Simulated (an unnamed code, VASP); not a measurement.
**Cross-check of SnCl2 between VASP and the unnamed code**

Wanted: the spread between two codes on one cell, functional and k mesh. The cell is taken from a series of runs on this material, whose earlier steps may have relaxed, scaled, displaced or heated it; both programs get it as it stands.

Calculated with the unnamed code; plane waves, with VASP 6.6.1 beside it; LDA.

## Step 1: Starting point

The cell holds 3 atoms: 1 Sn and 2 Cl. Its edges and angles: a = 4.136 Å, b = 4.136 Å, c = 29.200 Å, α = 90.0°, β = 90.0°, γ = 120.0°. Vacuum lies along c.

## Step 2: VASP: zone-centre phonons, LDA

Second derivatives magnify differences that forces hide, and they need a tight electronic threshold.

Lines of VASP's logs that name or quote its potential files are left out.

INCAR

```
SYSTEM = SnCl2
PREC = Accurate
ENCUT = 500
EDIFF = 1E-08
NELM = 120
ISMEAR = 0
SIGMA = 0.01
LREAL = .FALSE.
ALGO = Normal
GGA = PW92
NBANDS = 20
LORBIT = 11
LWAVE = .FALSE.
LCHARG = .FALSE.
ISIF = 2
LDIPOL = .TRUE.
IDIPOL = 3
DIPOL = 0.5 0.5 0.342
LVHAR = .TRUE.
IBRION = 8
LASPH = .TRUE.
GGA_COMPAT = .FALSE.
EFERMI = MIDGAP
NELMDL = -8
KPAR = 2
```

POSCAR

```
SnCl2
1.0
    4.1358248817      0.0000000000      0.0000000000
   -2.0679124409      3.5817294132      0.0000000000
    0.0000000000      0.0000000000     29.2000000000
Sn Cl
1 2
Direct
    0.0000000000      0.0000000000      0.3424657534
    0.3333333333      0.6666666667      0.3934246581
    0.6666666667      0.3333333333      0.2915068488
```

KPOINTS

```
Automatic mesh
0
Gamma
9 9 1
0 0 0
```

The projector-augmented-wave data sets are Sn_d and Cl (LDA family, release 64).

Run with:

```
$ mpirun -np 2 vasp_std
```

Numbers of over 12 decimals in the logs are rounded to 6 here.

The log of the run:

```text
[banner, memory and clock lines left out]
running    2 mpi-ranks, on    1 nodes
 distrk:  each k-point on    1 cores,    2 groups
 distr:  one band on    1 cores,    1 groups

 POSCAR found type information on POSCAR SnCl
 POSCAR found :  2 types and       3 ions
|                                                                             |
|               ----> ADVICE to this user running VASP <----                  |
|                                                                             |
|     You enforced a specific xc type in the INCAR file but a different       |
|     [... a line on the potential file left out ...]
|     I HOPE YOU KNOW WHAT YOU ARE DOING!                                     |
|                                                                             |

 LDA part: xc-table for (Slater(with rela. corr.)+PW92), standard interpolation
 POSCAR, INCAR and KPOINTS ok, starting setup
 FFT: planning ... GRIDC
 FFT: planning ... GRID_SOFT
 FFT: planning ... GRID
 WAVECAR not read
 entering main loop
       N       E                     dE             d eps       ncg     rms          rms(c)
DAV:   1     0.218096008666E+03    0.21810E+03   -0.10571E+04   576   0.993E+02
DAV:   2     0.233535573529E+02   -0.19474E+03   -0.18962E+03   684   0.225E+02
DAV:   3    -0.108036482180E+02   -0.34157E+02   -0.33958E+02   604   0.101E+02
DAV:   4    -0.120700423794E+02   -0.12664E+01   -0.12628E+01   624   0.257E+01
DAV:   5    -0.120937268260E+02   -0.23684E-01   -0.23682E-01   552   0.385E+00
DAV:   6    -0.120950060531E+02   -0.12792E-02   -0.12792E-02   652   0.921E-01
DAV:   7    -0.120950954881E+02   -0.89435E-04   -0.89435E-04   652   0.197E-01
DAV:   8    -0.120950959471E+02   -0.45903E-06   -0.45892E-06   660   0.154E-02    0.582E+00
DAV:   9    -0.116580091455E+02    0.43709E+00   -0.11952E+00   716   0.684E+00    0.357E+00
DAV:  10    -0.116351138735E+02    0.22895E-01   -0.22216E-01   552   0.234E+00    0.127E+00
DAV:  11    -0.116314671919E+02    0.36467E-02   -0.30851E-02   556   0.133E+00    0.189E-01
DAV:  12    -0.116313979331E+02    0.69259E-04   -0.20484E-03   604   0.310E-01    0.887E-02
DAV:  13    -0.116315371908E+02   -0.13926E-03   -0.24310E-04   600   0.772E-02    0.480E-02
DAV:  14    -0.116317344008E+02   -0.19721E-03   -0.85928E-05   624   0.554E-02    0.100E-02
[...]
DAV:  22    -0.116320593366E+02   -0.65475E-06   -0.61101E-08   504   0.102E-03    0.515E-04
DAV:  23    -0.116320595106E+02   -0.17403E-06   -0.76290E-09   500   0.385E-04    0.190E-04
DAV:  24    -0.116320596834E+02   -0.17275E-06   -0.31091E-09   412   0.429E-04    0.541E-05
DAV:  25    -0.116320598372E+02   -0.15382E-06   -0.14414E-09   408   0.175E-04    0.113E-04
DAV:  26    -0.116320598961E+02   -0.58920E-07    0.16726E-10   420   0.116E-04    0.934E-05
DAV:  27    -0.116320599412E+02   -0.45049E-07    0.45875E-10   364   0.621E-05    0.188E-05
DAV:  28    -0.116320599613E+02   -0.20142E-07    0.47414E-10   388   0.547E-05    0.424E-05
DAV:  29    -0.116320599658E+02   -0.45229E-08    0.61451E-10   352   0.362E-05
   1 F= -.11632060E+02 E0= -.11632060E+02  d E =0.000000E+00
 Linear response reoptimize wavefunctions to high precision
DAV:   1    -0.116320599704E+02   -0.45834E-08    0.60411E-10   396   0.249E-05
DAV:   2    -0.116320599705E+02   -0.38199E-10    0.61385E-10   352   0.100E-05
 Linear response DOF=           4
 Linear response progress:
  Degree of freedom:   1/  4
       N       E                     dE             d eps       ncg     rms          rms(c)
RMM:   1    -0.215436822812E+00   -0.21544E+00    0.19407E-01  1232   0.922E+00
RMM:   2    -0.219863961934E+00   -0.44271E-02   -0.14460E-02  1783   0.788E-01    0.813E-02
RMM:   3    -0.219603215534E+00    0.26075E-03   -0.12578E-03  1888   0.231E-01    0.451E-02
RMM:   4    -0.219317912479E+00    0.28530E-03   -0.14757E-04  1933   0.803E-02    0.156E-02
RMM:   5    -0.219267845172E+00    0.50067E-04   -0.15888E-05  2054   0.277E-02    0.529E-03
RMM:   6    -0.219281635688E+00   -0.13791E-04   -0.19837E-06  2013   0.100E-02    0.214E-03
RMM:   7    -0.219286600087E+00   -0.49644E-05   -0.28439E-07  2099   0.398E-03    0.130E-03
RMM:   8    -0.219286886437E+00   -0.28635E-06   -0.20754E-08  1993   0.206E-03    0.291E-04
RMM:   9    -0.219286508055E+00    0.37838E-06   -0.32665E-08  2138   0.859E-04    0.677E-05
RMM:  10    -0.219286787426E+00   -0.27937E-06   -0.30706E-08  2119   0.423E-04    0.223E-05
RMM:  11    -0.219286947598E+00   -0.16017E-06    0.24732E-09  2165   0.210E-04    0.111E-05
RMM:  12    -0.219286939233E+00    0.83644E-08   -0.21919E-08  2127   0.112E-04    0.330E-06
 first order change of Fermi-energy   0.58596E-05
 force on displaced ion       1 direction 1 :  -0.914   0.000   0.000
 Linear response progress:
  Degree of freedom:   2/  4
       N       E                     dE             d eps       ncg     rms          rms(c)
RMM:   1    -0.254125787850E+00   -0.25413E+00    0.45411E-01   691   0.103E+01
RMM:   2    -0.245934168265E+00    0.81916E-02   -0.30297E-02   920   0.113E+00    0.335E-01
RMM:   3    -0.232491532947E+00    0.13443E-01   -0.11729E-02   937   0.567E-01    0.227E-01
RMM:   4    -0.231782795857E+00    0.70874E-03   -0.16671E-03  1029   0.199E-01    0.138E-01
RMM:   5    -0.231567600169E+00    0.21520E-03   -0.14371E-03  1002   0.143E-01    0.535E-02
RMM:   6    -0.231776447275E+00   -0.20885E-03   -0.18008E-04  1038   0.658E-02    0.288E-02
RMM:   7    -0.231988142762E+00   -0.21170E-03   -0.49910E-05   948   0.366E-02    0.768E-03
RMM:   8    -0.232067192047E+00   -0.79049E-04   -0.34689E-05   957   0.220E-02    0.505E-03
RMM:   9    -0.232128784489E+00   -0.61592E-04   -0.14296E-05  1021   0.119E-02    0.213E-03
RMM:  10    -0.232175335160E+00   -0.46551E-04   -0.11135E-05   983   0.849E-03    0.162E-03
RMM:  11    -0.232195989093E+00   -0.20654E-04   -0.76243E-06   975   0.629E-03    0.920E-04
RMM:  12    -0.232191587431E+00    0.44017E-05   -0.30656E-06  1017   0.337E-03    0.430E-04
RMM:  13    -0.232191122158E+00    0.46527E-06   -0.18914E-06  1010   0.210E-03    0.370E-04
RMM:  14    -0.232189407863E+00    0.17143E-05   -0.32767E-06  1049   0.104E-03    0.200E-04
RMM:  15    -0.232187443884E+00    0.19640E-05   -0.60650E-07   972   0.548E-04    0.934E-05
RMM:  16    -0.232184234243E+00    0.32096E-05   -0.69028E-07   974   0.466E-04    0.641E-05
RMM:  17    -0.232183557232E+00    0.67701E-06   -0.31272E-07  1048   0.204E-04    0.409E-05
RMM:  18    -0.232182680722E+00    0.87651E-06   -0.17187E-07   969   0.133E-04    0.294E-05
RMM:  19    -0.232182368915E+00    0.31181E-06   -0.69525E-08   999   0.811E-05    0.152E-05
RMM:  20    -0.232182190673E+00    0.17824E-06   -0.23873E-08   968   0.660E-05    0.732E-06
RMM:  21    -0.232182177489E+00    0.13185E-07   -0.90237E-09  1016   0.299E-05    0.414E-06
RMM:  22    -0.232182184229E+00   -0.67408E-08   -0.15703E-08   981   0.218E-05    0.136E-06
 first order change of Fermi-energy   0.30823E+00
 force on displaced ion       1 direction 3 :   0.000  -0.000   2.064
 Linear response progress:
  Degree of freedom:   3/  4
       N       E                     dE             d eps       ncg     rms          rms(c)
RMM:   1    -0.186813803755E+00   -0.18681E+00    0.30655E-02  3733   0.227E+00
RMM:   2    -0.186221454753E+00    0.59235E-03   -0.30817E-03  2988   0.428E-01    0.833E-02
RMM:   3    -0.186583824080E+00   -0.36237E-03   -0.30171E-04  2987   0.137E-01    0.336E-02
RMM:   4    -0.186864298118E+00   -0.28047E-03   -0.10438E-04  3011   0.668E-02    0.980E-03
RMM:   5    -0.186913086362E+00   -0.48788E-04   -0.21775E-05  3212   0.303E-02    0.476E-03
RMM:   6    -0.186894961565E+00    0.18125E-04   -0.46844E-06  3269   0.114E-02    0.151E-03
RMM:   7    -0.186897614532E+00   -0.26530E-05   -0.20817E-06  3394   0.558E-03    0.128E-03
RMM:   8    -0.186896612330E+00    0.10022E-05    0.58676E-07  3465   0.137E-03    0.160E-03
RMM:   9    -0.186902761472E+00   -0.61491E-05   -0.23000E-06  3101   0.137E-03    0.348E-04
RMM:  10    -0.186902335269E+00    0.42620E-06   -0.64284E-07  3424   0.419E-04    0.174E-04
RMM:  11    -0.186901682888E+00    0.65238E-06    0.15380E-06  3327   0.141E-04    0.106E-04
RMM:  12    -0.186901556747E+00    0.12614E-06   -0.41360E-07  3330   0.890E-05    0.192E-05
RMM:  13    -0.186901660015E+00   -0.10327E-06    0.81035E-08  3549   0.498E-05    0.133E-05
RMM:  14    -0.186901684542E+00   -0.24527E-07    0.25234E-07  3405   0.314E-05    0.237E-06
RMM:  15    -0.186901674294E+00    0.10247E-07    0.34120E-08  2903   0.240E-05    0.247E-06
RMM:  16    -0.186901672471E+00    0.18237E-08    0.60299E-09  2874   0.200E-05    0.740E-07
 first order change of Fermi-energy   0.34982E-04
 force on displaced ion       2 direction 1 :  -1.775   0.000   0.001
 Linear response progress:
  Degree of freedom:   4/  4
       N       E                     dE             d eps       ncg     rms          rms(c)
RMM:   1    -0.239014994127E+00   -0.23901E+00   -0.11721E-01  1134   0.234E+00
RMM:   2    -0.214620525745E+00    0.24394E-01   -0.97893E-03   938   0.555E-01    0.202E-01
RMM:   3    -0.213706244475E+00    0.91428E-03   -0.18077E-03   909   0.221E-01    0.686E-02
RMM:   4    -0.213744006592E+00   -0.37762E-04   -0.25692E-04   975   0.892E-02    0.326E-02
RMM:   5    -0.213876576157E+00   -0.13257E-03   -0.42327E-05   963   0.326E-02    0.145E-02
RMM:   6    -0.214009540300E+00   -0.13296E-03   -0.10814E-05   947   0.186E-02    0.570E-03
RMM:   7    -0.214075090568E+00   -0.65550E-04   -0.25694E-06   936   0.857E-03    0.217E-03
RMM:   8    -0.214134025970E+00   -0.58935E-04   -0.21573E-06   914   0.596E-03    0.101E-03
RMM:   9    -0.214160765696E+00   -0.26740E-04   -0.13028E-06   910   0.368E-03    0.647E-04
RMM:  10    -0.214182393576E+00   -0.21628E-04   -0.66653E-07   947   0.233E-03    0.379E-04
RMM:  11    -0.214187823607E+00   -0.54300E-05   -0.12053E-06   971   0.162E-03    0.231E-04
RMM:  12    -0.214189309092E+00   -0.14855E-05   -0.97216E-07   995   0.903E-04    0.128E-04
RMM:  13    -0.214188699948E+00    0.60914E-06   -0.11099E-06   955   0.711E-04    0.635E-05
RMM:  14    -0.214186983559E+00    0.17164E-05    0.55079E-07   966   0.360E-04    0.359E-05
RMM:  15    -0.214185573688E+00    0.14099E-05   -0.19245E-08   970   0.288E-04    0.241E-05
RMM:  16    -0.214184505095E+00    0.10686E-05    0.41224E-07   970   0.158E-04    0.159E-05
RMM:  17    -0.214183941416E+00    0.56368E-06   -0.95531E-08   986   0.974E-05    0.770E-06
RMM:  18    -0.214183665147E+00    0.27627E-06    0.14363E-07   930   0.726E-05    0.260E-06
RMM:  19    -0.214183607174E+00    0.57973E-07   -0.38593E-09   975   0.513E-05    0.285E-06
RMM:  20    -0.214183613526E+00   -0.63525E-08    0.34624E-08   972   0.403E-05    0.116E-06
 first order change of Fermi-energy  -0.81669E+00
 force on displaced ion       2 direction 3 :   0.000  -0.000  -6.281
 Linear response finished
```

From OUTCAR (step 2):

```text
ion  position               nearest neighbor table
   1  0.000  0.000  0.342-   3 2.81   3 2.81   3 2.81   2 2.81   2 2.81   2 2.81
   2  0.333  0.667  0.393-   1 2.81   1 2.81   1 2.81
   3  0.667  0.333  0.292-   1 2.81   1 2.81   1 2.81

  LATTYP: Found a hexagonal cell.
 ALAT       =     4.1358248817
 C/A-ratio  =     7.0602602468

 Subroutine GETGRP returns: Found 12 space group operations
 (whereof  6 operations were pure point group operations)

The static configuration has the point symmetry C_3v.
 The point group associated with its full space group is D_3d.

 Found     12 irreducible k-points:

   k-points           NKPTS =     12   k-points in BZ     NKDIM =     12   number of bands    NBANDS=     20

   dimension x,y,z NGX =    30 NGY =   30 NGZ =  216
   dimension x,y,z NGXF=    60 NGYF=   60 NGZF=  432

   ENCUT  =  500.0 eV  36.75 Ry    6.06 a.u.   7.54  7.54 53.24*2*pi/ulx,y,z

   NELECT =      28.0000    total number of electrons

 k-points in reciprocal lattice and weights: Automatic mesh
   0.00000000  0.00000000  0.00000000       0.012
   0.11111111  0.00000000  0.00000000       0.074
   0.22222222 -0.00000000  0.00000000       0.074
   0.33333333 -0.00000000  0.00000000       0.074
   0.44444444 -0.00000000  0.00000000       0.074
   0.11111111  0.11111111  0.00000000       0.074
   0.22222222  0.11111111  0.00000000       0.148
   0.33333333  0.11111111  0.00000000       0.148
   0.44444444  0.11111111  0.00000000       0.074
   0.22222222  0.22222222  0.00000000       0.074
   0.33333333  0.22222222  0.00000000       0.148
   0.33333333  0.33333333  0.00000000       0.025

 dipolmoment           0.000000      0.000000     -0.000000 electrons x Angstroem

 average (electrostatic) potential at core
       1-110.8322       2-103.5795       3-103.5795

  Total        0.0052438      0.0052438     -0.0074048     -0.0000000     -0.0000000     -0.0000000
  in kB        0.0194232      0.0194232     -0.0274275     -0.0000000     -0.0000000     -0.0000000
  external PRESSURE =       0.0038063 kB  Pullay stress =       0.0000000 kB

  energy-cutoff  :      500.00
  volume of cell :      432.55
      direct lattice vectors                 reciprocal lattice vectors
     4.135824882  0.000000000  0.000000000     0.241789734  0.139597368  0.000000000
    -2.067912441  3.581729413  0.000000000     0.000000000  0.279194737  0.000000000
     0.000000000  0.000000000 29.200000000     0.000000000  0.000000000  0.034246575

 POSITION                                       TOTAL-FORCE (eV/Angst)
 -----------------------------------------------------------------------------------
      0.00000      0.00000     10.00000         0.000000     -0.000000     -0.000000
     -0.00000      2.38782     11.48800        -0.000000      0.000000      0.010566
      2.06791      1.19391      8.51200         0.000000     -0.000000     -0.010566
 -----------------------------------------------------------------------------------
    total drift:                                0.000000      0.000000     -0.000008

 Eigenvectors and eigenvalues of the dynamical matrix
 ----------------------------------------------------

   1 f  =    7.989700 THz    50.200766 2PiTHz  266.507706 cm-1    33.042729 meV
             X         Y         Z           dx          dy          dz
      0.000000  0.000000 10.000000     0.000000    0.000000   -0.278110
     -0.000000  2.387820 11.488000     0.000000    0.000000    0.679211
      2.067912  1.193910  8.512000    -0.000000   -0.000000    0.679211

   2 f  =    5.335163 THz    33.521816 2PiTHz  177.961875 cm-1    22.064450 meV
             X         Y         Z           dx          dy          dz
      0.000000  0.000000 10.000000    -0.000000   -0.000000    0.000000
     -0.000000  2.387820 11.488000    -0.000000   -0.000000   -0.707107
      2.067912  1.193910  8.512000     0.000000    0.000000    0.707107

   3 f  =    4.628126 THz    29.079376 2PiTHz  154.377681 cm-1    19.140384 meV
             X         Y         Z           dx          dy          dz
      0.000000  0.000000 10.000000    -0.000000   -0.000000    0.000000
     -0.000000  2.387820 11.488000    -0.291171    0.644375   -0.000000
      2.067912  1.193910  8.512000     0.291171   -0.644375    0.000000

   4 f  =    4.628126 THz    29.079376 2PiTHz  154.377681 cm-1    19.140384 meV
             X         Y         Z           dx          dy          dz
      0.000000  0.000000 10.000000    -0.000000   -0.000000   -0.000000
     -0.000000  2.387820 11.488000    -0.644375   -0.291171    0.000000
      2.067912  1.193910  8.512000     0.644375    0.291171   -0.000000

   5 f  =    2.221578 THz    13.958586 2PiTHz   74.103864 cm-1     9.187704 meV
             X         Y         Z           dx          dy          dz
      0.000000  0.000000 10.000000    -0.254296    0.562764    0.000000
     -0.000000  2.387820 11.488000     0.229017   -0.506820    0.000000
      2.067912  1.193910  8.512000     0.229017   -0.506820    0.000000

   6 f  =    2.221578 THz    13.958586 2PiTHz   74.103864 cm-1     9.187704 meV
             X         Y         Z           dx          dy          dz
      0.000000  0.000000 10.000000     0.562764    0.254296    0.000000
     -0.000000  2.387820 11.488000    -0.506820   -0.229017    0.000000
      2.067912  1.193910  8.512000    -0.506820   -0.229017    0.000000

   7 f/i=    0.017011 THz     0.106885 2PiTHz    0.567435 cm-1     0.070353 meV
             X         Y         Z           dx          dy          dz
      0.000000  0.000000 10.000000    -0.718510   -0.319958    0.000000
     -0.000000  2.387820 11.488000    -0.398910   -0.177638    0.000000
      2.067912  1.193910  8.512000    -0.398910   -0.177638    0.000000

   8 f/i=    0.017011 THz     0.106885 2PiTHz    0.567435 cm-1     0.070353 meV
             X         Y         Z           dx          dy          dz
      0.000000  0.000000 10.000000     0.319958   -0.718510    0.000000
     -0.000000  2.387820 11.488000     0.177638   -0.398910    0.000000
      2.067912  1.193910  8.512000     0.177638   -0.398910    0.000000

   9 f/i=    3.155506 THz    19.826631 2PiTHz  105.256363 cm-1    13.050120 meV
             X         Y         Z           dx          dy          dz
      0.000000  0.000000 10.000000     0.000000    0.000000    0.960549
     -0.000000  2.387820 11.488000     0.000000    0.000000    0.196653
      2.067912  1.193910  8.512000     0.000000    0.000000    0.196653

 ELASTIC MODULI CONTR FROM IONIC RELAXATION (kBar)
 Direction    XX          YY          ZZ          XY          YZ          ZX
 --------------------------------------------------------------------------------
 XX        -178.2365   -143.4224   -163.0215      0.0000     30.7532     -0.0000
 YY        -143.4224   -178.2365   -163.0215      0.0000    -30.7532      0.0000
 ZZ        -163.0215   -163.0215   -165.2433      0.0000      0.0000     -0.0000
 XY           0.0000      0.0000      0.0000    -17.4071      0.0000     27.3840
 YZ          30.7532    -30.7532      0.0000      0.0000    -54.3321      0.0000
 ZX          -0.0000      0.0000     -0.0000     27.3840      0.0000    -43.0792
 --------------------------------------------------------------------------------

 vacuum level on the upper side and lower side of the slab         1.759         1.759
```

The gap is read on the k-mesh alone, so it is an upper bound where the band edges lie off the mesh. Energies printed during the response cycles are not total energies of the cell.

## Rerun: the dipole correction in a response run

The input of VASP's phonon run in step 2 combines linear response (IBRION = 8) with the dipole correction (LDIPOL). VASP doesn't warn of that, but in this version the combination can spoil the modes that move atoms along the normal. The modes show it: a free slab can be moved in any direction at no cost, so three of them must be zero, yet only two lie within 10 cm⁻¹ of zero.

The rerun leaves the dipole correction out. Changes to INCAR:

```diff
-LDIPOL = .TRUE.
-IDIPOL = 3
-DIPOL = 0.5 0.5 0.342
-LVHAR = .TRUE.
-KPAR = 2
+KPAR = 4
```

KPAR shares the k points among the ranks. The runs of the test:

| run | LDIPOL |
| --- | --- |
| first run | on |
| rerun | off |
| finite displacements | on |

The modes in cm⁻¹, with imaginary ones negative and each column sorted, so that a row need not be the same vibration throughout:

| no. | first run | rerun | finite displacements |
| --- | --- | --- | --- |
| 1 | -105.3 | -0.6 | -0.7 |
| 2 | -0.6 | -0.6 | -0.7 |
| 3 | -0.6 | -0.4 | -0.3 |
| 4 | 74.1 | 74.1 | 74.1 |
| 5 | 74.1 | 74.1 | 74.1 |
| 6 | 154.4 | 154.4 | 154.5 |
| 7 | 154.4 | 154.4 | 154.5 |
| 8 | 178.0 | 177.5 | 177.4 |
| 9 | 266.5 | 211.2 | 212.7 |

Finite displacements (IBRION = 6) are an independent check, and do work with the dipole correction. Row by row, the rerun and that check differ by at most 1.6 cm⁻¹. Differences are taken before rounding. The first run was on 2 MPI ranks of Intel Xeon 6975P-C (Granite Rapids), shared host. The new runs used another build of VASP 6.6.1, on 4 MPI ranks of AMD EPYC (Zen 3) in a virtual machine, shared host.

Row by row, the first run and the rerun differ most at no. 1 (-105.3 against -0.6 cm⁻¹) and no. 9 (266.5 against 211.2 cm⁻¹). These values supersede the first ones. Other numbers and conclusions above still rest on the first settings, and may be off too.

(Continued in part 2 of 2.)

[Lines on the potential files, build, host, timing and source positions are cut from VASP's logs without a mark.]

[Logs are printed without paths, hosts, clocks, repeated set-up lines and the standing remarks that a program may print on its own settings, such as how far it seeks lower states.]

[Hosts, paths, dates, database ids (printed as entryN), source tags and the programs' standing remarks are cut or masked in the printed files.]

[VASP runs that did not converge can be left out without a line of their own.]
